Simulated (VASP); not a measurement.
The system is SiGe2.

```
Si Ge
1.0
     2.80361    0.00000    0.00000
    -1.40181    2.42800    0.00000
     0.00000    0.00000    7.89826
Si Ge
1 2
Direct
  0.00000 0.00000 0.50000
  0.00000 0.00000 0.83333
  0.00000 0.00000 0.16667
```

| Item | Value |
| --- | --- |
| Program | VASP 6.6.1 |
| Task | relaxation of cell and atoms |
| Functional | PBE |
| Potentials or basis | VASP PAW PBE potentials, release 64 (Si, Ge_d) |
| Cutoff | 600 eV |
| k mesh | 6 × 6 × 2 |
| Occupations | gaussian, width 0.1 eV |
| Spin | no spin polarisation |

At the start: pressure -0.1 GPa; volume 17.92 Å³/atom.

**Question.** How do energy, volume and symmetry change on relaxing?

**Answer.** Over 7 steps the energy falls by 13.5 meV/atom and the volume is 18.09 Å³/atom (+0.9 %); space group P6/mmm (No. 191, to 0.05 Å).

Step by step:
| step | energy change (eV) | largest force (eV/Å) | pressure (GPa) | volume (Å³) |
| --- | --- | --- | --- | --- |
| 1 | 0.0000 | 0.4711 | -0.10 | 53.76 |
| 2 | -0.0315 | 0.2424 | 0.81 | 53.66 |
| 3 | -0.0320 | 0.2646 | 0.67 | 53.67 |
| 4 | -0.0392 | 0.1083 | -0.05 | 54.23 |
| 5 | -0.0398 | 0.0417 | -0.38 | 54.49 |
| 6 | -0.0398 | 0.0465 | -0.31 | 54.47 |
| 7 | -0.0404 | 0.0013 | -0.03 | 54.26 |

Final structure:
```
Si Ge
1.0
     2.78378    0.00000    0.00000
    -1.39189    2.41083    0.00000
     0.00000    0.00000    8.08468
Si Ge
1 2
Cartesian
  0.0000 0.0000 4.0423
  1.3919 2.4108 6.6899
  0.0000 0.0000 1.3948
```

Caveat: the k points lie up to 0.43 Å⁻¹ apart in the final cell.

Cost: the PBE cell relaxation behind this (3 atoms in its input) took 70 s of wall time on one MPI rank of Intel Xeon 6975P-C. Launch command: `mpirun -np 1 vasp_std > vasp.out`. The host was shared with other jobs.

Follow-up:

There is a warning in the output of the VASP run above:

```
Your highest band is occupied at some k-points! Unless you are
performing a calculation for an insulator or semiconductor, without
unoccupied bands, you have included TOO FEW BANDS!! Please increase
the parameter NBANDS in file INCAR to ensure that the highest band
is unoccupied at all k-points. It is always recommended to include
a few unoccupied bands to accelerate the convergence of
molecular-dynamics runs (even for insulators or semiconductors),
since the presence of unoccupied bands improves wavefunction
prediction and helps to suppress 'band-crossings'.
```

With 20 bands the highest one wasn't always empty. A run without an empty band can't tell whether further states should be occupied, and if they should, its results are off.

The run was repeated with this line in the INCAR, and nothing else changed:

```
NBANDS = 28
```

The warning no longer appears.

|  | first run | second run |
| --- | --- | --- |
| relaxed volume per atom (Å³) | 18.09 | 18.08 |
| relaxed length of the first cell vector (Å) | 2.784 | 2.784 |
| relaxed length of the third cell vector (Å) | 8.085 | 8.084 |

Here the values hardly move, which could only be known by checking.

Both runs used VASP 6.6.1, the later one in a build with local bug fixes. The second took 52 s on one core of an Intel Xeon 6975P-C, on a shared host.
